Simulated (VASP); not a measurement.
# AgCl (Fm-3m) in VASP: settings compared, part 2 of 2

VASP 6.6.1.

### Step 4. Dielectric tensor, r2SCAN

This run uses another cell than the first one, of 21.33 Å³/atom.

Contents of INCAR:

```
ALGO = Normal ; EDIFF = 1E-8
ENCUT = 520 ; ISIF = 2
ISMEAR = 0 ; LASPH = T
LCALCEPS = T ; LCHARG = F
LMIXTAU = T ; LREAL = F
LWAVE = F ; METAGGA = R2SCAN
NELM = 100 ; PREC = Accurate
SIGMA = 0.01
```

Contents of KPOINTS:

```
k-points
0
Gamma
  6 6 6
```

Contents of POSCAR:

```
AgCl
1.0
    0.0000000000      2.7731725676      2.7731725676
    2.7731725676      0.0000000000      2.7731725676
    2.7731725676      2.7731725676      0.0000000000
Ag Cl
1 1
Direct
    0.0000000000      0.0000000000      0.0000000000
    0.5000000000      0.5000000000      0.5000000000
```

Potentials or basis: VASP PAW PBE potentials, release 64 (Ag, Cl).

The run is started by

```sh
$ cat potpaw_PBE.64/Ag/POTCAR potpaw_PBE.64/Cl/POTCAR > POTCAR
$ mpirun -np 1 vasp_std > vasp.out
```

OUTCAR:

```text
EDIFF = 1E-8
   ENCUT = 520
   ISIF = 2
   ISMEAR = 0
   LASPH = T
   LREAL = F
   METAGGA = R2SCAN
   NELM = 100
   PREC = Accurate

 ion  position               nearest neighbor table
   1  0.000  0.000  0.000-   2 2.77   2 2.77   2 2.77   2 2.77   2 2.77   2 2.77
   2  0.500  0.500  0.500-   1 2.77   1 2.77   1 2.77   1 2.77   1 2.77   1 2.77

  LATTYP: Found a face centered cubic cell.
 ALAT       =     5.5463451352

  Lattice vectors:

 A1 = (   0.0000000000,   2.7731725676,   2.7731725676)
 A2 = (   2.7731725676,   0.0000000000,   2.7731725676)
 A3 = (   2.7731725676,   2.7731725676,   0.0000000000)

Analysis of symmetry for initial positions (statically):
=====================================================================
 Subroutine PRICEL returns:
 Original cell was already a primitive cell.

 Routine SETGRP: Setting up the symmetry group for a
 face centered cubic supercell.

 Subroutine GETGRP returns: Found 48 space group operations
 (whereof 48 operations were pure point group operations)
 out of a pool of 48 trial point group operations.

The static configuration has the point symmetry O_h .

Analysis of symmetry for dynamics (positions and initial velocities):
=====================================================================
 Subroutine PRICEL returns:
 Original cell was already a primitive cell.

 Routine SETGRP: Setting up the symmetry group for a
 face centered cubic supercell.

 Subroutine GETGRP returns: Found 48 space group operations
 (whereof 48 operations were pure point group operations)
 out of a pool of 48 trial point group operations.

[... 526 lines left out ...]
      5       1.1446      2.00000
      6       1.4039      2.00000
      7       1.6753      2.00000
      8       2.2430      2.00000
      9       2.7928      2.00000
     10   10000.0000      0.00000
     11   10000.0000      0.00000
     12   10000.0000      0.00000
     13   10000.0000      0.00000

 [... further k-points ...]

------------------------ aborting loop because EDIFF is reached ----------------------------------------

            Ionic dipole moment: p[ion]=(   -19.41221   -19.41221   -19.41221 ) |e| Angst

 Total electronic dipole moment: p[elc]=(     0.00000     0.00000     0.00821 ) |e| Angst

 MACROSCOPIC STATIC DIELECTRIC TENSOR (including local field effects)
 ------------------------------------------------------
           4.483488     0.000000     0.000000
           0.000000     4.483488     0.000000
           0.000000     0.000000     4.483488
 ------------------------------------------------------

 PIEZOELECTRIC TENSOR (including local field effects) (e Angst)
          XX          YY          ZZ          XY          YZ          ZX
  --------------------------------------------------------------------------------
  x     0.00000     0.00000     0.00000     0.00000     0.00000     0.00000
  y     0.00000     0.00000     0.00000     0.00000     0.00000     0.00000
  z     0.00000     0.00000     0.00000     0.00000     0.00000     0.00000

 PIEZOELECTRIC TENSOR (including local field effects) (C/m^2)
          XX          YY          ZZ          XY          YZ          ZX
  --------------------------------------------------------------------------------
  x     0.00000     0.00000     0.00000     0.00000     0.00000     0.00000
  y     0.00000     0.00000     0.00000     0.00000     0.00000     0.00000
  z     0.00000     0.00000     0.00000     0.00000     0.00000     0.00000

 BORN EFFECTIVE CHARGES (including local field effects) (in |e|, cummulative output)
 ---------------------------------------------------------------------------------
 ion    1
    1     1.39178    -0.00000    -0.00000
    2     0.00000     1.39178    -0.00000
    3    -0.00000     0.00000     1.39178
 ion    2
    1    -1.39178     0.00000     0.00000
    2    -0.00000    -1.39178     0.00000
    3     0.00000    -0.00000    -1.39178

  FORCE on cell =-STRESS in cart. coord.  units (eV):
  Direction    XX          YY          ZZ          XY          YZ          ZX
  --------------------------------------------------------------------------------------
  -------------------------------------------------------------------------------------
  Total       -0.0286979     -0.0286979     -0.0286979      0.0000000     -0.0000000      0.0000000
  in kB       -1.0779532     -1.0779532     -1.0779532      0.0000000     -0.0000000      0.0000000
  external PRESSURE =      -1.0779532 kB  Pullay stress =       0.0000000 kB

 VOLUME and BASIS-vectors are now :
 -----------------------------------------------------------------------------
  energy-cutoff  :      520.00
  volume of cell :       42.65
      direct lattice vectors                 reciprocal lattice vectors
     0.000000000  2.773172568  2.773172568    -0.180298913  0.180298913  0.180298913
     2.773172568  0.000000000  2.773172568     0.180298913 -0.180298913  0.180298913
     2.773172568  2.773172568  0.000000000     0.180298913  0.180298913 -0.180298913

 POSITION                                       TOTAL-FORCE (eV/Angst)
 -----------------------------------------------------------------------------------
      0.00000      0.00000      0.00000         0.000000     -0.000000     -0.000000
      2.77317      2.77317      2.77317        -0.000000      0.000000      0.000000
 -----------------------------------------------------------------------------------
    total drift:                               -0.000000      0.000000      0.000000

  FREE ENERGIE OF THE ION-ELECTRON SYSTEM (eV)
  ---------------------------------------------------
  free  energy   TOTEN  =       -28.6429482300 eV

  energy  without entropy=      -28.6429482300  energy(sigma->0) =      -28.64294823
```

OSZICAR:

```text
N       E                     dE             d eps       ncg     rms          rms(c)
DAV:   1     0.736616293721E+02    0.73662E+02   -0.89466E+03   432   0.128E+03
DAV:   2    -0.292693661493E+02   -0.10293E+03   -0.95052E+02   491   0.256E+02
[... 13 lines left out ...]
DMP:   9    -0.286429481107E+02   -0.94128E-07   -0.96922E-07   884   0.218E-06   0.466E-07
DMP:  10    -0.286429481640E+02   -0.53257E-07   -0.51680E-07   884   0.116E-06   0.245E-07
DMP:  11    -0.286429481946E+02   -0.30642E-07   -0.32011E-07   884   0.675E-07   0.241E-07
DMP:  12    -0.286429482148E+02   -0.20134E-07   -0.17445E-07   884   0.329E-07   0.206E-07
DMP:  13    -0.286429482253E+02   -0.10549E-07   -0.81562E-08   884   0.156E-07   0.917E-08
DMP:  14    -0.286429482300E+02   -0.47053E-08   -0.39398E-08   884   0.818E-08   0.321E-08
   1 F= -.28642948E+02 E0= -.28642948E+02  d E =-.699399E-15
```

stdout:

```text
POSCAR found type information on POSCAR AgCl
 POSCAR found :  2 types and       2 ions
 scaLAPACK will be used
 -----------------------------------------------------------------------------
[... 111 lines left out ...]
 p_tot=( -0.194E+02 -0.194E+02 -0.194E+02 )
dp_tot=(  0.216E-05  0.825E-02  0.221E-05 )  diag[e(oo)]=(    ---    4.49964    ---   )
 p_tot=( -0.194E+02 -0.194E+02 -0.194E+02 )
dp_tot=(  0.215E-05  0.822E-02  0.219E-05 )  diag[e(oo)]=(    ---    4.48887    ---   )
 final diagonalization full
 p_tot=( -0.194E+02 -0.194E+02 -0.194E+02 )
dp_tot=(  0.214E-05  0.821E-02  0.219E-05 )  diag[e(oo)]=(    ---    4.48350    ---   )
 ----------------------------------------------------------------
```

Run time: 23 min. Hardware: 1 thread of Intel Xeon Platinum 8559C (Emerald Rapids), shared host; peak memory 0.31 GiB.

What came out:

* Band gap on the k mesh: 1.42 eV (least direct gap 3.80 eV)
* Electronic dielectric tensor (diagonal): 4.48
* Born charges (mean of the diagonal): Ag +1.39; Cl -1.39 e

Levels at points of the mesh, in eV from the valence-band top:
| k point | band 6 | band 7 | band 8 | band 9 | band 10 | band 11 | band 12 | band 13 |
| --- | --- | --- | --- | --- | --- | --- | --- | --- |
| (0.00, 0.00, 0.00) | -2.43 | -2.43 | -2.38 | -2.38 | 1.42 | 11.34 | 11.34 | 11.34 |
| (0.50, 0.00, 0.00) | -2.07 | -1.75 | 0.00 | 0.00 | 4.71 | 7.16 | 8.27 | 8.27 |
| (0.50, 0.50, 0.00) | -2.20 | -1.95 | -1.95 | -1.84 | 2.93 | 8.35 | 9.24 | 12.34 |

Electronic dielectric tensor:
```
4.48 0.00 0.00
0.00 4.48 0.00
0.00 0.00 4.48
```

Born effective charge tensors (e):
atom 1, Ag
```
1.39 0.00 0.00
0.00 1.39 0.00
0.00 0.00 1.39
```
atom 2, Cl
```
-1.39  0.00  0.00
 0.00 -1.39  0.00
 0.00  0.00 -1.39
```

Dipole moments of the cell (e·Å, modulo the quantum; the electronic one includes what the last applied field induces): ionic -19.412, -19.412, -19.412; electronic 0.000, 0.000, 0.008

Caveat: the PAW data sets were made with another functional, which shifts forces and pressure a little. r2SCAN opens gaps a little over a GGA but as a rule still falls short of measured ones.

### Step 5. Summary

```tsv
task	level	cell	gap on the mesh (eV)
vibrations by perturbation theory	PBEsol	a = 3.852 Å, angles 60.0°, 2 atoms	-
dielectric tensor	PBE	a = 3.922 Å, angles 60.0°, 2 atoms	0.91
dielectric tensor	r2SCAN	a = 3.922 Å, angles 60.0°, 2 atoms	1.42
```

Alike in all rows: potentials or basis VASP PAW PBE potentials, release 64 (Ag, Cl); no spin polarisation; k mesh 6 × 6 × 6; cutoff (eV) 520; smearing gaussian 0.01 eV.

Caveats: the PAW data sets were made with another functional, which shifts forces and pressure a little (at least some runs).

Absolute energies hang on the potentials; compare differences alone.

A second look at the settings:

The output of one of the VASP runs behind these results (AgCl, r2SCAN, 6×6×6 mesh) holds a warning:

```
One or more components of EFIELD_PEAD are too large for comfort. In
all probability, you are too near to the onset of Zener tunneling.
Possible SOLUTIONS:
) Choose a smaller electric field.
) Use a less dense grid of k-points.
```

The finite field is too strong for this gap and k mesh. Near the onset of Zener tunnelling the polarised state is no longer stable, and the response needn't be linear. A weaker field also needs a tight EDIFF, as the signal shrinks with it.

The run was repeated with this line in the INCAR, and nothing else changed:

```
EFIELD_PEAD = 0.002 0.002 0.002
```

The warning no longer appears.

|  | first run | second run |
| --- | --- | --- |
| electronic dielectric constant, mean of the diagonal | 4.48 | 4.49 |
| largest Born charge in size, mean of the diagonal (e) | 1.39 | 1.52 |

With the change the largest Born charge rises by 0.13 e. The weaker field's signal is nearer the noise of the electronic convergence, so the difference is a guide to the uncertainty rather than a correction.

Both runs used VASP 6.6.1, the later one in a build with local bug fixes that don't change this comparison. The second took 5.5 min on one core of an Intel Xeon 6975P-C, on a shared host.
